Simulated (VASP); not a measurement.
# Sb in VASP: notebook

Sb is run at these levels: PBE; tasks: relaxation of the atoms.

Everything below comes from runs of VASP 6.6.1. Logs are shortened: lines on timing, memory, paths and dates and some standing lists are left out, and cuts for length are marked.

## (1) The cell of the first run

The cell holds a slab with vacuum, 6 atoms: a = 3.389 Å, b = 3.389 Å, c = 29.835 Å, α = 90.00°, β = 90.00°, γ = 120.00°.

## (2) Relaxation of the atoms, PBE

INCAR reads:

```
SYSTEM = Sb
PREC = Accurate
ENCUT = 520
EDIFF = 1E-6
ISMEAR = -1
SIGMA = 0.1
LREAL = .False.
LASPH = .True.
NELM = 60
ALGO = Normal
ISIF = 2
LWAVE = .False.
LCHARG = .False.
LDIPOL = .True.
IDIPOL = 3
DIPOL = 0.5 0.5 0.500
GGA = PE
IBRION = 2
NSW = 32
EDIFFG = -0.01
```

KPOINTS reads:

```
Automatic mesh
0
Gamma
  11 11 1
  0 0 0
```

POSCAR reads:

```
Sb
1.0
    3.3888387686      0.0000000000      0.0000000000
   -1.6944193843      2.9348204630      0.0000000000
    0.0000000000      0.0000000000     29.8349000000
Sb
6
Direct
    0.1666666667      0.3333333333      0.2734209543
    0.5000000000      1.0000000000      0.3558243179
    0.8333333333      0.6666666667      0.4587858240
    0.1666666667      0.3333333333      0.5412141793
    0.5000000000      1.0000000000      0.6441756807
    0.8333333333      0.6666666667      0.7265790430
```

Potentials or basis: VASP PAW PBE potentials, release 64 (Sb).

On the command line:

```bash
> cat potpaw_PBE.64/Sb/POTCAR > POTCAR
> mpirun -np 1 vasp_std > vasp.out
```

OUTCAR:

```text
SYSTEM = Sb
   PREC = Accurate
   ENCUT = 520
   EDIFF = 1E-6
   ISMEAR = -1
   LREAL = .False.
   LASPH = .True.
   NELM = 60
   ISIF = 2
   GGA = PE
   IBRION = 2
   NSW = 32
   EDIFFG = -0.01

 ion  position               nearest neighbor table
   1  0.167  0.333  0.273-   2 3.14   2 3.14   2 3.14
   2  0.500  0.000  0.356-   1 3.14   1 3.14   1 3.14   3 3.64   3 3.64   3 3.64
   3  0.833  0.667  0.459-   4 3.14   4 3.14   4 3.14   2 3.64   2 3.64   2 3.64
   4  0.167  0.333  0.541-   3 3.14   3 3.14   3 3.14   5 3.64   5 3.64   5 3.64
   5  0.500  0.000  0.644-   6 3.14   6 3.14   6 3.14   4 3.64   4 3.64   4 3.64
   6  0.833  0.667  0.727-   5 3.14   5 3.14   5 3.14

  LATTYP: Found a hexagonal cell.
 ALAT       =     3.3888387686
 C/A-ratio  =     8.8038711893

  Lattice vectors:

 A1 = (   3.3888387686,   0.0000000000,   0.0000000000)
 A2 = (  -1.6944193843,   2.9348204630,   0.0000000000)
 A3 = (   0.0000000000,   0.0000000000,  29.8349000000)

Analysis of symmetry for initial positions (statically):
=====================================================================
 Subroutine PRICEL returns:
 Original cell was already a primitive cell.

 Routine SETGRP: Setting up the symmetry group for a
 hexagonal supercell.

 Subroutine GETGRP returns: Found 12 space group operations
 (whereof  4 operations were pure point group operations)
 out of a pool of 24 trial point group operations.

The static configuration has the point symmetry C_2h.
 The point group associated with its full space group is D_3d.

Analysis of symmetry for dynamics (positions and initial velocities):
=====================================================================
 Subroutine PRICEL returns:
 Original cell was already a primitive cell.

 Routine SETGRP: Setting up the symmetry group for a
 hexagonal supercell.

 Subroutine GETGRP returns: Found 12 space group operations
 (whereof  4 operations were pure point group operations)
 out of a pool of 24 trial point group operations.

The dynamic configuration has the point symmetry C_2h.
 The point group associated with its full space group is D_3d.

 Subroutine INISYM returns: Found 12 space group operations
 (whereof  4 operations are pure point group operations),
 and found     1 'primitive' translations

----------------------------------------------------------------------------------------

                                     Primitive cell

  volume of cell :     296.7270

  direct lattice vectors                    reciprocal lattice vectors
     3.388838769  0.000000000  0.000000000     0.295086331  0.170368173  0.000000000
    -1.694419384  2.934820463  0.000000000     0.000000000  0.340736346  0.000000000
     0.000000000  0.000000000 29.834900000     0.000000000  0.000000000  0.033517793

  length of vectors
     3.388838769  3.388838769 29.834900000     0.340736346  0.340736346  0.033517793

  position of ions in fractional coordinates (direct lattice)
     0.166666667  0.333333333  0.273420954
     0.500000000  0.000000000  0.355824318
     0.833333333  0.666666667  0.458785824
     0.166666667  0.333333333  0.541214179
     0.500000000  0.000000000  0.644175681
     0.833333333  0.666666667  0.726579043

  ion indices of the primitive-cell ions
   primitive index   ion index
                 1           1
                 2           2
                 3           3
                 4           4
                 5           5
                 6           6

----------------------------------------------------------------------------------------

 KPOINTS: Automatic mesh

Automatic generation of k-mesh.
 Grid dimensions read from file:
 generate k-points for:   11   11    1

 Generating k-lattice:

  Cartesian coordinates                     Fractional coordinates (reciprocal lattice)
     0.026826030  0.015488016  0.000000000     0.090909091  0.000000000  0.000000000
     0.000000000  0.030976031  0.000000000     0.000000000  0.090909091  0.000000000
     0.000000000  0.000000000  0.033517793     0.000000000  0.000000000  1.000000000

  Length of vectors
     0.030976031  0.030976031  0.033517793

  Shift w.r.t. Gamma in fractional coordinates (k-lattice)
     0.000000000  0.000000000  0.000000000

 Subroutine IBZKPT returns following result:
 ===========================================

 Found     16 irreducible k-points:

 Following reciprocal coordinates:
            Coordinates               Weight
  0.000000  0.000000  0.000000      1.000000
  0.090909  0.000000  0.000000      6.000000
  0.181818  0.000000  0.000000      6.000000
  0.272727  0.000000  0.000000      6.000000
  0.363636  0.000000  0.000000      6.000000
  0.454545  0.000000  0.000000      6.000000
[... 8 lines left out ...]
  0.272727  0.272727  0.000000      6.000000
  0.363636  0.272727  0.000000      6.000000
   k-points           NKPTS =     16   k-points in BZ     NKDIM =     16   number of bands    NBANDS=     19
   number of dos      NEDOS =    301   number of ions     NIONS =      6
   total plane-waves  NPLWV = 175616
   dimension x,y,z NGX =    28 NGY =   28 NGZ =  224
   dimension x,y,z NGXF=    56 NGYF=   56 NGZF=  448
   ions per type =               6
   NGX,Y,Z   is equivalent  to a cutoff of  13.74, 13.74, 12.48 a.u.
   NGXF,Y,Z  is equivalent  to a cutoff of  27.47, 27.47, 24.96 a.u.
 SYSTEM =  Sb
   PREC   = accura    normal or accurate (medium, high low for compatibility)
   ISTART =      0    job   : 0-new  1-cont  2-samecut
   ICHARG =      2    charge: 1-file 2-atom 10-const
   ISPIN  =      1    spin polarized calculation?
   LNONCOLLINEAR =      F non collinear calculations
   LSORBIT =      F    spin-orbit coupling
   LASPH  =      T    aspherical Exc in radial PAW
   ENCUT  =  520.0 eV  38.22 Ry    6.18 a.u.   6.30  6.30 55.47*2*pi/ulx,y,z
   NELM   =     60;   NELMIN=  2; NELMDL= -5     # of ELM steps
   EDIFF  = 0.1E-05   stopping-criterion for ELM
   LREAL  =      F    real-space projection
   EDIFFG = -.1E-01   stopping-criterion for IOM
   NSW    =     32    number of steps for IOM
   IBRION =      2    ionic relax: 0-MD 1-quasi-New 2-CG
   NFREE  =      1    steps in history (QN), initial steepest desc. (CG)
   ISIF   =      2    stress and relaxation
   ISYM   =      2    0-nonsym 1-usesym 2-fastsym
   POTIM  = 0.5000    time-step for ionic-motion
   TEBEG  =    0.0;   TEEND  =   0.0 temperature during run
   PSTRESS=    0.0 pullay stress
   NELECT =      30.0000    total number of electrons
   NUPDOWN=      -1.0000    fix difference up-down
   EMIN   =  10.00;   EMAX   =-10.00  energy-range for DOS
   EFERMI =   0.00;   METHOD = LEGACY
   ISMEAR =    -1;   SIGMA  =   0.10  broadening in eV -4-tet -1-fermi 0-gaus
   EFERMI_NEDOS =   21; number of points for ismear=-14 and -15
   IALGO  =     38    algorithm
   IMIX   =      4    mixing-type and parameters
     AMIX     =   0.40;   BMIX     =  1.00
     AMIX_MAG =   1.60;   BMIX_MAG =  1.00
  volume/ion in A,a.u.               =      49.45       333.74
  Fermi-wavevector in a.u.,A,eV,Ry     =   0.762658  1.441214  7.913782  0.581647
  Thomas-Fermi vector in A             =   1.862167
   LORBIT       =      0    0 simple, 1 ext, 2 COOP (PROOUT), +10 PAW based schemes
   GGA     = PE    functional components
   LHFCALC =     F    Hartree Fock is set to
   AEXX    =    0.0000 exact exchange contribution
   IVDW    =     0    specifies the selected vdW correction
   LEPSILON=     F    determine dielectric tensor
   LRPA    =     F    only Hartree local field effects (RPA)
 conjugate gradient relaxation of ions
 non-spin polarized calculation
  energy-cutoff  :      520.00
  volume of cell :      296.73
 maximum number of plane-waves:      8037
 NGX is ok and might be reduce to    28
   NGX = 13   NGY = 13   NGZ =111

 dipolmoment           0.000000      0.000000     -0.000000 electrons x Angstroem

 number of electron      29.9999999 magnetization

 dipolmoment           0.000000      0.000000      0.000000 electrons x Angstroem

 Free energy of the ion-electron system (eV)
  ---------------------------------------------------
  ext. energy  EPLUGINS =         0.00000000
  ---------------------------------------------------
  free energy    TOTEN  =       -22.73671169 eV

  energy without entropy =      -22.59584922  energy(sigma->0) =      -22.66628046

 E-fermi :   2.8948     XC(G=0):  -6.0674

 val. band max:        2.8747378134   @ k =   0.1818   0.0909   0.0000
 cond. band min:       2.9016204431   @ k =   0.3636   0.1818   0.0000
 fundamental gap:      0.0268826297
 Fermi energy:         2.8947552169

 k-point     1 :       0.0000    0.0000    0.0000
  band No.  band energies     occupation
      1     -10.0811      2.00000
      2      -9.8573      2.00000
      3      -9.6389      2.00000
      4      -7.7132      2.00000
      5      -7.0722      2.00000
      6      -6.4610      2.00000
[... 11 lines left out ...]
     18       6.4537      0.00000
     19       6.6362      0.00000

 k-point     2 :       0.0909    0.0000    0.0000
  band No.  band energies     occupation
      1      -9.9378      2.00000
      2      -9.7142      2.00000
      3      -9.4959      2.00000
      4      -7.5776      2.00000
      5      -6.9405      2.00000
      6      -6.3346      2.00000
[... 11 lines left out ...]
     18       6.2650      0.00000
     19       6.5126      0.00000

 k-point     3 :       0.1818    0.0000    0.0000
  band No.  band energies     occupation
      1      -9.5103      2.00000
      2      -9.2876      2.00000
      3      -9.0701      2.00000
      4      -7.1769      2.00000
      5      -6.5533      2.00000
      6      -5.9665      2.00000
[... 258 lines left out ...]
      1      -6.4950      2.00000
      2      -6.3176      2.00000
      3      -6.1582      2.00000
      4      -5.0501      2.00000
      5      -4.8112      2.00000
      6      -4.6768      2.00000
[... 11 lines left out ...]
     18       2.2723      1.99605
     19       2.3001      1.99479

 k-point    16 :       0.3636    0.2727    0.0000
  band No.  band energies     occupation
      1      -5.6748      2.00000
      2      -5.6154      2.00000
      3      -5.5878      2.00000
      4      -5.1914      2.00000
      5      -5.0486      2.00000
      6      -4.9856      2.00000
[... 11 lines left out ...]
     18       1.9113      1.99989
     19       3.2415      0.06049

------------------------ aborting loop because EDIFF is reached ----------------------------------------

 vacuum level on the upper side and lower side of the slab       (xc-potential included)        -0.157        -0.157

  FORCE on cell =-STRESS in cart. coord.  units (eV):
  Direction    XX          YY          ZZ          XY          YZ          ZX
  --------------------------------------------------------------------------------------
  -------------------------------------------------------------------------------------
  Total        1.6289349      1.6289349     -0.0535757      0.0000000      0.0000000     -0.0000000
  in kB        8.7954339      8.7954339     -0.2892818      0.0000000      0.0000000     -0.0000000
  external PRESSURE =       5.7671953 kB  Pullay stress =       0.0000000 kB

 VOLUME and BASIS-vectors are now :
 -----------------------------------------------------------------------------
  energy-cutoff  :      520.00
  volume of cell :      296.73
      direct lattice vectors                 reciprocal lattice vectors
     3.388838769  0.000000000  0.000000000     0.295086331  0.170368173  0.000000000
    -1.694419384  2.934820463  0.000000000     0.000000000  0.340736346  0.000000000
     0.000000000  0.000000000 29.834900000     0.000000000  0.000000000  0.033517793

 POSITION                                       TOTAL-FORCE (eV/Angst)
 -----------------------------------------------------------------------------------
      0.00000      0.97827      8.15749         0.000000      0.000000      0.003659
      1.69442      0.00000     10.61598        -0.000000     -0.000000     -0.000664
      1.69442      1.95655     13.68783        -0.000000     -0.000000     -0.004598
      0.00000      0.97827     16.14707         0.000000      0.000000      0.004598
      1.69442      0.00000     19.21892        -0.000000      0.000000      0.000664
      1.69442      1.95655     21.67741         0.000000     -0.000000     -0.003659
 -----------------------------------------------------------------------------------
    total drift:                                0.000000     -0.000000      0.000008

  FREE ENERGIE OF THE ION-ELECTRON SYSTEM (eV)
  ---------------------------------------------------
  free  energy   TOTEN  =       -22.7367116925 eV

  energy  without entropy=      -22.5958492194  energy(sigma->0) =      -22.66628046

 reached required accuracy - stopping structural energy minimisation

 vacuum level on the upper side and lower side of the slab         6.683         6.683
```

Run time: 2.2 min. Hardware: 1 thread of Intel Xeon Platinum 8488C (Sapphire Rapids), shared host; peak memory 0.43 GiB.

Results:

| Property | Result |
| --- | --- |
| Free energy | -22.7367 eV |
| Largest force after relaxing | 0.005 eV/Å |

Forces on the atoms (eV/Å):
```
Sb   0.000  0.000  0.004
Sb   0.000  0.000 -0.001
Sb   0.000  0.000 -0.005
Sb   0.000  0.000  0.005
Sb   0.000  0.000  0.001
Sb   0.000  0.000 -0.004
```

Final structure:
```
Sb
1.0
     3.38884    0.00000    0.00000
    -1.69442    2.93482    0.00000
     0.00000    0.00000   29.83490
Sb
6
Direct
  0.16667 0.33333 0.27342
  0.50000 0.00000 0.35582
  0.83333 0.66667 0.45879
  0.16667 0.33333 0.54121
  0.50000 0.00000 0.64418
  0.83333 0.66667 0.72658
```

Caveat: the relaxation stopped at its first step, so nothing moved; the highest band isn't always empty, so the run may have too few bands; spin-orbit coupling is left out, which moves the levels of the heavy elements.

(Continued in part 2 of 2.)

A second look at the settings:

The output of one of the VASP runs behind these results (Sb, PBE, 11×11×1 mesh) holds a warning:

```
Your highest band is occupied at some k-points! Unless you are
performing a calculation for an insulator or semiconductor, without
unoccupied bands, you have included TOO FEW BANDS!! Please increase
the parameter NBANDS in file INCAR to ensure that the highest band
is unoccupied at all k-points. It is always recommended to include
a few unoccupied bands to accelerate the convergence of
molecular-dynamics runs (even for insulators or semiconductors),
since the presence of unoccupied bands improves wavefunction
prediction and helps to suppress 'band-crossings'.
```

With 19 bands the highest one wasn't always empty. A run without an empty band can't tell whether further states should be occupied, and if they should, its results are off.

The run was repeated with this line in the INCAR, all else as before:

```
NBANDS = 27
```

The warning no longer appears.

|  | first run | second run |
| --- | --- | --- |
| energy per atom, σ → 0 (eV) | -3.7777 | -3.7776 |
| pressure (GPa) | 0.58 | 0.57 |

Here the values hardly move, which could only be known by checking.

Both runs used VASP 6.6.1, the later one in a build with local bug fixes. The second took 156 s on one core of an Intel Xeon 6975P-C, on a shared host.
